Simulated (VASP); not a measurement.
# SiMo3 (P1) in VASP: relaxation of cell and atoms with PBE

Aim: the relaxation of cell and atoms of SiMo3 with PBE.

All numbers are computed with VASP 6.6.1; they aren't measurements. Logs are shortened: lines on timing, memory, paths and dates and some standing lists are left out, and cuts for length are marked.

### 1 Starting point

The typed cell holds 8 atoms: a = 4.969 Å, b = 4.789 Å, c = 4.944 Å, α = 90.08°, β = 89.62°, γ = 90.29°.

The cell was built by a generator and needn't be a form met in nature.

### 2 Relaxation of cell and atoms, PBE

Contents of INCAR:

```
SYSTEM = SiMo3
ALGO = Fast
EDIFF = 1E-5
EDIFFG = -0.03
ENCUT = 520
GGA = PE
IBRION = 2
ISIF = 3
ISMEAR = 0
ISYM = 0
KPAR = 4
LASPH = .True.
LCHARG = .False.
LREAL = Auto
LWAVE = .False.
NELM = 80
NSW = 110
PREC = Normal
SIGMA = 0.15
```

Contents of KPOINTS:

```
k-points
0
Gamma
  5 5 5
  0 0 0
```

Contents of POSCAR:

```
SiMo3
1.0
    4.9686637300     -0.0122681800      0.0164594000
   -0.0122681800      4.7892501200     -0.0031825200
    0.0164594000     -0.0031825200      4.9444648000
Si Mo
2 6
Direct
    0.9920451300      0.9816275000      0.9974895700
    0.5025633600      0.5036170900      0.4910195600
    0.2795211800      0.4910759300      0.9882439900
    0.7440112700      0.4996018800      0.0135815200
    0.9982951800      0.2391132600      0.4953946400
    0.0215189800      0.7524618900      0.4991786900
    0.5113621200      0.0091837000      0.2553840900
    0.5070155500      0.9966336200      0.7463760100
```

Potentials or basis: VASP PAW PBE potentials, release 64 (Si, Mo_sv).

On the command line:

```console
$ cat potpaw_PBE.64/Si/POTCAR potpaw_PBE.64/Mo_sv/POTCAR > POTCAR
$ mpirun -np 4 vasp_std > vasp.out
```

OUTCAR:

```text
SYSTEM = SiMo3
   EDIFF = 1E-5
   EDIFFG = -0.03
   ENCUT = 520
   GGA = PE
   IBRION = 2
   ISIF = 3
   ISMEAR = 0
   ISYM = 0
   LASPH = .True.
   LREAL = Auto
   NELM = 80
   NSW = 110
   PREC = Normal

 ion  position               nearest neighbor table
   1  0.992  0.982  0.997-   4 2.61   6 2.70   7 2.70   6 2.72   8 2.72   5 2.75   3 2.76   5 2.77
                             4 2.78   3 2.82   8 2.84   7 2.89
   2  0.503  0.504  0.491-   7 2.64   4 2.64   8 2.68   6 2.68   7 2.69   3 2.69   3 2.73   8 2.74
                             5 2.78   5 2.80   6 2.84   4 2.86
   3  0.280  0.491  0.988-   4 2.31   4 2.66   2 2.69   2 2.73   1 2.76   1 2.82   8 2.88   7 2.91
                             8 2.92   6 3.02   7 3.04   5 3.06   6 3.09   5 3.11
   4  0.744  0.500  0.014-   3 2.31   1 2.61   2 2.64   3 2.66   1 2.78   2 2.86   7 2.87   7 2.95
                             8 2.98   5 2.98   8 2.99   6 3.03   5 3.11   6 3.13
   5  0.998  0.239  0.495-   6 2.33   6 2.46   1 2.75   1 2.77   2 2.78   2 2.80   7 2.91   8 2.96
                             4 2.98   7 3.02   8 3.06   3 3.06   3 3.11   4 3.11
   6  0.022  0.752  0.499-   5 2.33   5 2.46   2 2.68   1 2.70   1 2.72   2 2.84   8 2.95   7 2.97
                             3 3.02   4 3.03   8 3.06   7 3.08   3 3.09   4 3.13
   7  0.511  0.009  0.255-   8 2.43   8 2.52   2 2.64   2 2.69   1 2.70   4 2.87   1 2.89   3 2.91
                             5 2.91   4 2.95   6 2.97   5 3.02   3 3.04   6 3.08
   8  0.507  0.997  0.746-   7 2.43   7 2.52   2 2.68   1 2.72   2 2.74   1 2.84   3 2.88   3 2.92
                             6 2.95   5 2.96   4 2.98   4 2.99   5 3.06   6 3.06

IMPORTANT INFORMATION: All symmetrisations will be switched off!
NOSYMM: (Re-)initialisation of all symmetry stuff for point group C_1.

----------------------------------------------------------------------------------------

                                     Primitive cell

  volume of cell :     117.6573

  direct lattice vectors                    reciprocal lattice vectors
     4.968663730 -0.012268180  0.016459400     0.201264846  0.000515117 -0.000669650
    -0.012268180  4.789250120 -0.003182520     0.000515117  0.208802363  0.000132682
     0.016459400 -0.003182520  4.944464800    -0.000669650  0.000132682  0.202248673

  length of vectors
     4.968706138  4.789266891  4.944493220     0.201266619  0.208803041  0.202249825

  position of ions in fractional coordinates (direct lattice)
     0.992045130  0.981627500  0.997489570
     0.502563360  0.503617090  0.491019560
     0.279521180  0.491075930  0.988243990
     0.744011270  0.499601880  0.013581520
     0.998295180  0.239113260  0.495394640
     0.021518980  0.752461890  0.499178690
     0.511362120  0.009183700  0.255384090
     0.507015550  0.996633620  0.746376010

  ion indices of the primitive-cell ions
   primitive index   ion index
                 1           1
[... 110 lines left out ...]
 conjugate gradient relaxation of ions
 non-spin polarized calculation
 RMM-DIIS sequential band-by-band and
 Gauss-broadening in eV      SIGMA  =   0.15
  energy-cutoff  :      520.00
  volume of cell :      117.66
 maximum number of plane-waves:      3181
   NGX = 19   NGY = 17   NGZ = 19

--------------------------------------- Ionic step        1  -------------------------------------------

 number of electron      91.9999995 magnetization

 Free energy of the ion-electron system (eV)
  ---------------------------------------------------
  ext. energy  EPLUGINS =         0.00000000
  ---------------------------------------------------
  free energy    TOTEN  =       -78.47400620 eV

  energy without entropy =      -78.42978810  energy(sigma->0) =      -78.45189715

------------------------ aborting loop because EDIFF is reached ----------------------------------------

  FORCE on cell =-STRESS in cart. coord.  units (eV):
  Direction    XX          YY          ZZ          XY          YZ          ZX
  --------------------------------------------------------------------------------------
  -------------------------------------------------------------------------------------
  Total        0.2151515      8.1067700      0.0993232      0.7545055      0.0321343     -0.1003164
  in kB        2.9297885    110.3925428      1.3525165     10.2743490      0.4375835     -1.3660406
  external PRESSURE =      38.2249493 kB  Pullay stress =       0.0000000 kB
[... 107 lines left out ...]
  FREE ENERGIE OF THE ION-ELECTRON SYSTEM (eV)
  ---------------------------------------------------
  free  energy   TOTEN  =       -78.9362320915 eV

  energy  without entropy=      -78.8976691587  energy(sigma->0) =      -78.91695063

[... ionic steps 4 to 12 ...]

--------------------------------------- Ionic step       13  -------------------------------------------

 number of electron      92.0000014 magnetization

------------------------ aborting loop because EDIFF is reached ----------------------------------------
[... 79 lines left out ...]
--------------------------------------- Ionic step       15  -------------------------------------------

 number of electron      92.0000015 magnetization

 Free energy of the ion-electron system (eV)
  ---------------------------------------------------
  ext. energy  EPLUGINS =         0.00000000
  ---------------------------------------------------
  free energy    TOTEN  =       -79.08617038 eV

  energy without entropy =      -79.05210760  energy(sigma->0) =      -79.06913899

 E-fermi :  12.6301     XC(G=0): -13.0602

 val. band max:       12.5341465427   @ k =   0.2000   0.2000   0.2000
 cond. band min:      12.7116878740   @ k =   0.4000  -0.2000   0.4000
 fundamental gap:      0.1775413313
 Fermi energy:        12.6300781224

 k-point     1 :       0.0000    0.0000    0.0000
  band No.  band energies     occupation
      1     -48.6663      2.00000
      2     -48.5559      2.00000
      3     -48.5554      2.00000
      4     -48.2358      2.00000
      5     -48.2357      2.00000
      6     -48.2354      2.00000
[... 1381 lines left out ...]
     54      14.7762      0.00000
     55      15.2011      0.00000

 [... further k-points ...]

------------------------ aborting loop because EDIFF is reached ----------------------------------------

  FORCE on cell =-STRESS in cart. coord.  units (eV):
  Direction    XX          YY          ZZ          XY          YZ          ZX
  --------------------------------------------------------------------------------------
  -------------------------------------------------------------------------------------
  Total       -0.0182534     -0.0508251     -0.0023028      0.0077414      0.0012248      0.0045568
  in kB       -0.2478093     -0.6900037     -0.0312634      0.1050976      0.0166278      0.0618634
  external PRESSURE =      -0.3230255 kB  Pullay stress =       0.0000000 kB
[... 23 lines left out ...]
  FREE ENERGIE OF THE ION-ELECTRON SYSTEM (eV)
  ---------------------------------------------------
  free  energy   TOTEN  =       -79.0861703786 eV

  energy  without entropy=      -79.0521075964  energy(sigma->0) =      -79.06913899

 reached required accuracy - stopping structural energy minimisation
```

OSZICAR:

```text
N       E                     dE             d eps       ncg     rms          rms(c)
DAV:   1     0.112353945948E+04    0.11235E+04   -0.56304E+04  7002   0.172E+03
DAV:   2    -0.293493460231E+02   -0.11529E+04   -0.11253E+04  7389   0.534E+02
DAV:   3    -0.812272056806E+02   -0.51878E+02   -0.50225E+02  9047   0.998E+01
DAV:   4    -0.824310508180E+02   -0.12038E+01   -0.11864E+01  8444   0.125E+01
[... 141 lines left out ...]
DAV:   1    -0.790866837549E+02   -0.64203E-03   -0.60163E-02  6958   0.162E+00    0.275E-01
RMM:   2    -0.790861751496E+02    0.50861E-03   -0.31858E-03  6930   0.328E-01    0.651E-02
RMM:   3    -0.790861559185E+02    0.19231E-04   -0.79034E-04  6941   0.130E-01    0.533E-02
RMM:   4    -0.790861643408E+02   -0.84222E-05   -0.12228E-04  6869   0.495E-02    0.343E-02
RMM:   5    -0.790861703786E+02   -0.60378E-05   -0.61724E-05  5664   0.282E-02
  15 F= -.79086170E+02 E0= -.79069139E+02  d E =-.128495E-03
```

It took 4.6 min on 4 MPI ranks of Intel Xeon Platinum 8559C (Emerald Rapids), shared host; peak memory 0.33 GiB.

What came out:

* Free energy: -79.0862 eV
* Relaxed volume: 14.75 Å³/atom
* Relaxed cell: a = 4.905 Å, b = 4.905 Å, c = 4.905 Å, α = 90.00°, β = 90.01°, γ = 90.00°
* Space group after relaxing (to 0.05 Å): Pm-3n (No. 223)
* Energy gained by relaxing: 76.5 meV/atom
* Ionic steps: 15
* Pressure after relaxing: 0.0 GPa
* Largest force after relaxing: 0.015 eV/Å
* Band gap on the k mesh: none (metal or under the smearing width)

Forces on the atoms (eV/Å):
```
Si  -0.010  0.001 -0.002
Si  -0.014 -0.004 -0.005
Mo  -0.006  0.000 -0.005
Mo   0.004  0.005  0.006
Mo   0.003  0.004  0.004
Mo   0.011 -0.008  0.002
Mo   0.005  0.000  0.000
Mo   0.007  0.001  0.000
```

Step by step:
```tsv
step	energy change (eV)	largest force (eV/Å)	pressure (GPa)	volume (Å³)
1	0.0000	2.9125	3.82	117.66
2	-0.3102	1.2439	-9.72	123.64
3	-0.4622	0.6474	-6.02	121.33
4	-0.3989	1.5785	9.82	114.00
5	-0.5643	0.6471	0.32	117.98
6	-0.6019	0.2677	0.50	117.85
7	-0.6037	0.2106	0.52	117.82
8	-0.6088	0.0989	-0.93	118.51
9	-0.6088	0.1114	-0.80	118.43
10	-0.6105	0.1445	0.56	117.82
11	-0.6111	0.0919	0.17	118.03
12	-0.6120	0.0434	0.01	118.08
13	-0.6120	0.0352	-0.07	118.10
14	-0.6120	0.0315	-0.07	118.10
15	-0.6122	0.0154	-0.03	118.02
```

Final structure:
```xyz
8
Lattice="4.9046 0.0001 -0.0002 -0.0001 4.9054 0.0002 -0.0002 0.0002 4.9052" Properties=species:S:1:pos:R:3 pbc="T T T"
Si    0.0358    4.8888    4.8975
Si    2.4884    2.4371    2.4449
Mo    1.2604    2.4364    4.8975
Mo    3.7124    2.4359    4.8963
Mo    0.0340    1.2103    2.4441
Mo    0.0331    3.6633    2.4443
Mo    2.4860    4.8891    1.2183
Mo    2.4856    4.8892    3.6710
```

The «fundamental gap» in VASP's log is the distance between the sampled levels on either side of the Fermi energy, which even a metal has on a finite mesh.

A second look at the settings:

There is a warning in the output of the VASP run above:

```
You have a (more or less) 'small supercell' and for smaller cells
it is recommended to use the reciprocal-space projection scheme!
The real-space optimization is not efficient for small cells and it
is also less accurate ...
Therefore, set LREAL=.FALSE. in the INCAR file.
```

LREAL = Auto evaluates the projectors on a real-space grid. That approximation is meant to save time in large cells, and LREAL = .FALSE. avoids its error.

The run was repeated with this line in the INCAR, and nothing else changed:

```
LREAL = .FALSE.
```

The warning no longer appears.

|  | first run | second run |
| --- | --- | --- |
| energy per atom, σ → 0 (eV) | -9.8836 | -9.8834 |
| relaxed volume per atom (Å³) | 14.75 | 14.76 |
| relaxed length of the first cell vector (Å) | 4.905 | 4.905 |
| relaxed length of the second cell vector (Å) | 4.905 | 4.906 |
| relaxed length of the third cell vector (Å) | 4.905 | 4.906 |

Here the values hardly move, which could only be known by checking.

Both runs used VASP 6.6.1, the later one in a build with local bug fixes. The second took 14 min on one core of an Intel Xeon 6975P-C, on a shared host.
